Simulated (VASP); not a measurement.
# MgCd5O6 in VASP: single point with PBE

Aim: the single point of MgCd5O6 with PBE.

Everything below comes from runs of VASP 6.6.1. Logs are shortened: lines on timing, memory, paths and dates and some standing lists are left out, and cuts for length are marked.

### 1 The cell of the first run

The typed cell holds 12 atoms: a = 3.349 Å, b = 3.340 Å, c = 14.029 Å, α = 90.00°, β = 90.00°, γ = 90.01°.

### 2 Single point, PBE

Contents of INCAR:

```
SYSTEM = MgCd5O6
  PREC = Accurate
  ENCUT = 600
  EDIFF = 1E-6
  ISMEAR = 0
  SIGMA = 0.2
  LREAL = .False.
  LASPH = .True.
  NELM = 120
  ALGO = Normal
  ISIF = 2
  LWAVE = .False.
  LCHARG = .False.
  GGA = PE
  NBANDS = 85
  GGA_COMPAT = .False.
```

Contents of KPOINTS:

```
Automatic mesh
0
Gamma
  6 6 2
  0 0 0
```

Contents of POSCAR:

```
MgCd5O6
1.0
    3.3489439330     -0.0002314406      0.0000457909
   -0.0003746058      3.3395892550      0.0000018243
   -0.0005258202     -0.0007026736     14.0288384554
Mg Cd O
1 5 6
Direct
    0.5421420875      0.4997360952      0.4999987820
    0.0052212850     -0.0000529755      0.6603694239
    0.5013529647      0.4999882573      0.8277520593
    0.0010131279     -0.0000467488      0.0000017848
    0.5013479054      0.4999374848      0.1722315679
    0.0052496846     -0.0000715810      0.3396370026
    0.0007000765     -0.0000240266      0.8291642454
    0.5008842193      0.4999842059     -0.0000042981
    0.0006972740     -0.0000098866      0.1708591471
    0.4971580998      0.5000738434      0.3473424628
   -0.0528846108      0.0003858127      0.5000001755
    0.4971178860      0.5000995194      0.6526476467
```

Potentials or basis: VASP PAW PBE potentials, release 64 (Mg_sv, Cd_sv_GW, O).

On the command line:

```console
> cat potpaw_PBE.64/Mg_sv/POTCAR potpaw_PBE.64/Cd_sv_GW/POTCAR potpaw_PBE.64/O/POTCAR > POTCAR
> mpirun -np 1 vasp_std > vasp.out
```

OUTCAR:

```text
SYSTEM = MgCd5O6
   PREC = Accurate
   ENCUT = 600
   EDIFF = 1E-6
   ISMEAR = 0
   LREAL = .False.
   LASPH = .True.
   NELM = 120
   ISIF = 2
   GGA = PE

 ion  position               nearest neighbor table
   1  0.542  0.500  0.500-
   2  0.005  1.000  0.660-  11 2.26
   3  0.501  0.500  0.828-
   4  0.001  1.000  0.000-
   5  0.501  0.500  0.172-
   6  0.005  1.000  0.340-  11 2.26
   7  0.001  1.000  0.829-
   8  0.501  0.500  1.000-
   9  0.001  1.000  0.171-
  10  0.497  0.500  0.347-
  11  0.947  0.000  0.500-   6 2.26   2 2.26
  12  0.497  0.500  0.653-

  LATTYP: Found a triclinic cell.
 ALAT       =     3.3395892760
 B/A-ratio  =     4.3182015651
 C/A-ratio  =     1.0028011425
 COS(alpha) =     0.0000188231
 COS(beta)  =     0.0001812797
 COS(gamma) =     0.2316260785

  Lattice vectors:

 A1 = (  -0.0003746058,   3.3395892550,   0.0000018243)
 A2 = (   0.0001512144,   3.3402919286, -14.0288366311)
 A3 = (  -3.3489439330,   0.0002314406,  -0.0000457909)

Analysis of symmetry for initial positions (statically):
=====================================================================
 Subroutine PRICEL returns:
 Original cell was already a primitive cell.

 Routine SETGRP: Setting up the symmetry group for a
 triclinic supercell.

 Subroutine GETGRP returns: Found  1 space group operations
 (whereof  1 operations were pure point group operations)
 out of a pool of  2 trial point group operations.

The static configuration has the point symmetry C_1 .

Analysis of symmetry for dynamics (positions and initial velocities):
=====================================================================
 Subroutine PRICEL returns:
 Original cell was already a primitive cell.

 Routine SETGRP: Setting up the symmetry group for a
 triclinic supercell.

 Subroutine GETGRP returns: Found  1 space group operations
 (whereof  1 operations were pure point group operations)
 out of a pool of  2 trial point group operations.

The dynamic configuration has the point symmetry C_1 .

 Subroutine INISYM returns: Found  1 space group operations
 (whereof  1 operations are pure point group operations),
 and found     1 'primitive' translations

----------------------------------------------------------------------------------------

                                     Primitive cell

  volume of cell :     156.8999

  direct lattice vectors                    reciprocal lattice vectors
     3.348943933 -0.000231441  0.000045791     0.298601597  0.000033494  0.000011194
    -0.000374606  3.339589255  0.000001824     0.000020694  0.299438024  0.000014999
    -0.000525820 -0.000702674 14.028838455    -0.000000975 -0.000000039  0.071281739

  length of vectors
     3.348943941  3.339589276 14.028838483     0.298601599  0.299438025  0.071281739

  position of ions in fractional coordinates (direct lattice)
     0.542142087  0.499736095  0.499998782
     0.005221285  0.999947025  0.660369424
     0.501352965  0.499988257  0.827752059
     0.001013128  0.999953251  0.000001785
     0.501347905  0.499937485  0.172231568
     0.005249685  0.999928419  0.339637003
     0.000700077  0.999975973  0.829164245
     0.500884219  0.499984206  0.999995702
     0.000697274  0.999990113  0.170859147
     0.497158100  0.500073843  0.347342463
     0.947115389  0.000385813  0.500000175
     0.497117886  0.500099519  0.652647647

  ion indices of the primitive-cell ions
   primitive index   ion index
                 1           1
                 2           2
                 3           3
                 4           4
                 5           5
                 6           6
                 7           7
                 8           8
                 9           9
                10          10
                11          11
                12          12

----------------------------------------------------------------------------------------

 KPOINTS: Automatic mesh

Automatic generation of k-mesh.
 Grid dimensions read from file:
 generate k-points for:    6    6    2

 Generating k-lattice:

  Cartesian coordinates                     Fractional coordinates (reciprocal lattice)
     0.049766933  0.000005582  0.000001866     0.166666667 -0.000000000 -0.000000000
     0.000003449  0.049906337  0.000002500     0.000000000  0.166666667  0.000000000
    -0.000000487 -0.000000020  0.035640869     0.000000000 -0.000000000  0.500000000

  Length of vectors
     0.049766933  0.049906338  0.035640869

  Shift w.r.t. Gamma in fractional coordinates (k-lattice)
     0.000000000  0.000000000  0.000000000

 Subroutine IBZKPT returns following result:
 ===========================================

 Found     40 irreducible k-points:

 Following reciprocal coordinates:
            Coordinates               Weight
  0.000000  0.000000  0.000000      1.000000
  0.166667 -0.000000  0.000000      2.000000
  0.333333 -0.000000  0.000000      2.000000
  0.500000 -0.000000  0.000000      1.000000
  0.000000  0.166667  0.000000      2.000000
  0.166667  0.166667  0.000000      2.000000
[... 16 lines left out ...]
  0.333333 -0.000000  0.500000      2.000000
  0.500000 -0.000000  0.500000      1.000000
 [... further k-points ...]
   k-points           NKPTS =     40   k-points in BZ     NKDIM =     40   number of bands    NBANDS=     85
   number of dos      NEDOS =    301   number of ions     NIONS =     12
   total plane-waves  NPLWV =  87808
   dimension x,y,z NGX =    28 NGY =   28 NGZ =  112
   dimension x,y,z NGXF=    56 NGYF=   56 NGZF=  224
   ions per type =               1   5   6
   NGX,Y,Z   is equivalent  to a cutoff of  13.90, 13.94, 13.27 a.u.
   NGXF,Y,Z  is equivalent  to a cutoff of  27.80, 27.88, 26.54 a.u.
 SYSTEM =  MgCd5O6
   PREC   = accura    normal or accurate (medium, high low for compatibility)
   ISTART =      0    job   : 0-new  1-cont  2-samecut
   ICHARG =      2    charge: 1-file 2-atom 10-const
   ISPIN  =      1    spin polarized calculation?
   LNONCOLLINEAR =      F non collinear calculations
   LSORBIT =      F    spin-orbit coupling
   LASPH  =      T    aspherical Exc in radial PAW
   ENCUT  =  600.0 eV  44.10 Ry    6.64 a.u.   6.69  6.67 28.02*2*pi/ulx,y,z
   NELM   =    120;   NELMIN=  2; NELMDL= -5     # of ELM steps
   EDIFF  = 0.1E-05   stopping-criterion for ELM
   LREAL  =      F    real-space projection
   EDIFFG = 0.1E-04   stopping-criterion for IOM
   NSW    =      0    number of steps for IOM
   IBRION =     -1    ionic relax: 0-MD 1-quasi-New 2-CG
   NFREE  =      0    steps in history (QN), initial steepest desc. (CG)
   ISIF   =      2    stress and relaxation
   ISYM   =      2    0-nonsym 1-usesym 2-fastsym
   POTIM  = 0.5000    time-step for ionic-motion
   TEBEG  =    0.0;   TEEND  =   0.0 temperature during run
   PSTRESS=    0.0 pullay stress
   NELECT =     146.0000    total number of electrons
   NUPDOWN=      -1.0000    fix difference up-down
   EMIN   =  10.00;   EMAX   =-10.00  energy-range for DOS
   EFERMI =   0.00;   METHOD = LEGACY
   ISMEAR =     0;   SIGMA  =   0.20  broadening in eV -4-tet -1-fermi 0-gaus
   EFERMI_NEDOS =   21; number of points for ismear=-14 and -15
   IALGO  =     38    algorithm
   IMIX   =      4    mixing-type and parameters
     AMIX     =   0.40;   BMIX     =  1.00
     AMIX_MAG =   1.60;   BMIX_MAG =  1.00
  volume/ion in A,a.u.               =      13.07        88.23
  Fermi-wavevector in a.u.,A,eV,Ry     =   1.598275  3.020302 34.755861  2.554484
  Thomas-Fermi vector in A             =   2.695750
   LORBIT       =      0    0 simple, 1 ext, 2 COOP (PROOUT), +10 PAW based schemes
   GGA     = PE    functional components
   LHFCALC =     F    Hartree Fock is set to
   AEXX    =    0.0000 exact exchange contribution
   IVDW    =     0    specifies the selected vdW correction
   LEPSILON=     F    determine dielectric tensor
   LRPA    =     F    only Hartree local field effects (RPA)
 non-spin polarized calculation
 Gauss-broadening in eV      SIGMA  =   0.20
  energy-cutoff  :      600.00
  volume of cell :      156.90
 maximum number of plane-waves:      5273
   NGX = 13   NGY = 13   NGZ = 57

 number of electron     145.9999970 magnetization

 Free energy of the ion-electron system (eV)
  ---------------------------------------------------
  ext. energy  EPLUGINS =         0.00000000
  ---------------------------------------------------
  free energy    TOTEN  =       -50.52247914 eV

  energy without entropy =      -50.51380157  energy(sigma->0) =      -50.51814035

 E-fermi :   4.6221     XC(G=0): -11.5215

 val. band max:        4.4846106961   @ k =   0.0000   0.5000   0.5000
 cond. band min:       4.8516180882   @ k =  -0.0000   0.0000   0.5000
 fundamental gap:      0.3670073921
 Fermi energy:         4.6220917678

 k-point     1 :       0.0000    0.0000    0.0000
  band No.  band energies     occupation
      1     -96.3453      2.00000
      2     -96.3447      2.00000
      3     -96.2432      2.00000
      4     -95.9790      2.00000
      5     -95.9780      2.00000
      6     -69.3466      2.00000
[... 77 lines left out ...]
     84      15.5372      0.00000
     85      15.8652      0.00000

 k-point     2 :       0.1667   -0.0000    0.0000
  band No.  band energies     occupation
      1     -96.3452      2.00000
      2     -96.3446      2.00000
      3     -96.2432      2.00000
      4     -95.9789      2.00000
      5     -95.9779      2.00000
      6     -69.3466      2.00000
[... 1925 lines left out ...]
     84      13.4903      0.00000
     85      13.8559      0.00000

 k-point    24 :       0.5000   -0.0000    0.5000
  band No.  band energies     occupation
      1     -96.3450      2.00000
      2     -96.3444      2.00000
      3     -96.2430      2.00000
      4     -95.9787      2.00000
      5     -95.9777      2.00000
      6     -69.3462      2.00000
[... 77 lines left out ...]
     84      12.4351      0.00000
     85      13.5197      0.00000

 [... further k-points ...]

------------------------ aborting loop because EDIFF is reached ----------------------------------------

  FORCE on cell =-STRESS in cart. coord.  units (eV):
  Direction    XX          YY          ZZ          XY          YZ          ZX
  --------------------------------------------------------------------------------------
  -------------------------------------------------------------------------------------
  Total       -0.7049331     -0.6949278     -0.6973241     -0.0036783      0.0024770      0.0012917
  in kB       -7.1983973     -7.0962286     -7.1206983     -0.0375610      0.0252938      0.0131903
  external PRESSURE =      -7.1384414 kB  Pullay stress =       0.0000000 kB

 VOLUME and BASIS-vectors are now :
 -----------------------------------------------------------------------------
  energy-cutoff  :      600.00
  volume of cell :      156.90
      direct lattice vectors                 reciprocal lattice vectors
     3.348943933 -0.000231441  0.000045791     0.298601597  0.000033494  0.000011194
    -0.000374606  3.339589255  0.000001824     0.000020694  0.299438024  0.000014999
    -0.000525820 -0.000702674 14.028838455    -0.000000975 -0.000000039  0.071281739

 POSITION                                       TOTAL-FORCE (eV/Angst)
 -----------------------------------------------------------------------------------
      1.81515      1.66844      7.01443        -0.020861      0.003182     -0.000381
      0.01676      3.33895      9.26422         0.001080      0.001021      0.008918
      1.67838      1.66906     11.61242        -0.000573     -0.000284     -0.002155
      0.00302      3.33943      0.00003        -0.000041      0.000380      0.000088
      1.67871      1.66935      2.41623        -0.000462      0.000581      0.003880
      0.01703      3.33911      4.76471         0.001107      0.000843     -0.009886
      0.00153      3.33893     11.63221         0.000544      0.000331     -0.000356
      1.67672      1.66892     14.02880         0.000201     -0.000330      0.000192
      0.00187      3.33944      2.39696         0.000580     -0.000425     -0.001944
      1.66458      1.66968      4.87283        -0.000106     -0.001166     -0.014818
      3.17157      0.00072      7.01447         0.018258     -0.002861      0.000535
      1.66429      1.66955      9.15591         0.000273     -0.001271      0.015927
 -----------------------------------------------------------------------------------
    total drift:                                0.001605      0.000115      0.000008

  FREE ENERGIE OF THE ION-ELECTRON SYSTEM (eV)
  ---------------------------------------------------
  free  energy   TOTEN  =       -50.5224791408 eV

  energy  without entropy=      -50.5138015676  energy(sigma->0) =      -50.51814035
```

It took 9.9 min on 1 thread of Intel Xeon 6975P-C (Granite Rapids), shared host; peak memory 0.64 GiB.

Results:

```yaml
Free_energy: -50.5225 eV
Pressure: -0.7 GPa
Largest_force: 0.021 eV/Å
Band_gap_on_the_k_mesh: zero (bands 73 and 74 overlap by 0.36 eV)
```

Forces on the atoms (eV/Å):
```
Mg  -0.021  0.003  0.000
Cd   0.001  0.001  0.009
Cd  -0.001  0.000 -0.002
Cd   0.000  0.000  0.000
Cd   0.000  0.001  0.004
Cd   0.001  0.001 -0.010
O    0.001  0.000  0.000
O    0.000  0.000  0.000
O    0.001  0.000 -0.002
O    0.000 -0.001 -0.015
O    0.018 -0.003  0.001
O    0.000 -0.001  0.016
```

Caveat: the cutoff is under 1.25 times the usual one of these potentials, so pressure, stress and relaxed cells hold a basis-set (Pulay) error; semilocal functionals underestimate gaps, so a narrow gap can read as zero.

The «fundamental gap» in VASP's log is the distance between the sampled levels on either side of the Fermi energy, which even a metal has on a finite mesh.

A second look at the settings:

A setting needs another look in the VASP run above. ENCUT = 600 eV leaves little margin over the default cutoff (ENMAX) of the Mg_sv potential. An incomplete basis shows most in the stress, where it acts as a false pressure (Pulay stress), and so also in a relaxed cell. The usual choice for stresses is about 1.3 times the largest ENMAX.

So the calculation was run again with this line in the INCAR, all else as before:

```
ENCUT = 650
```

|  | first run | second run |
| --- | --- | --- |
| pressure (GPa) | -0.71 | -0.33 |
| largest force on an atom (eV/Å) | 0.021 | 0.021 |

With the change the pressure rises by 0.38 GPa. As far as this setting goes, the second run's values are the better ones. The other settings and the input cell are as before, and weren't tested.

Both runs used VASP 6.6.1, the later one in a build with local bug fixes that don't change this comparison. The second took 21 min on one core of an Intel Xeon Platinum 8375C, on a shared host.
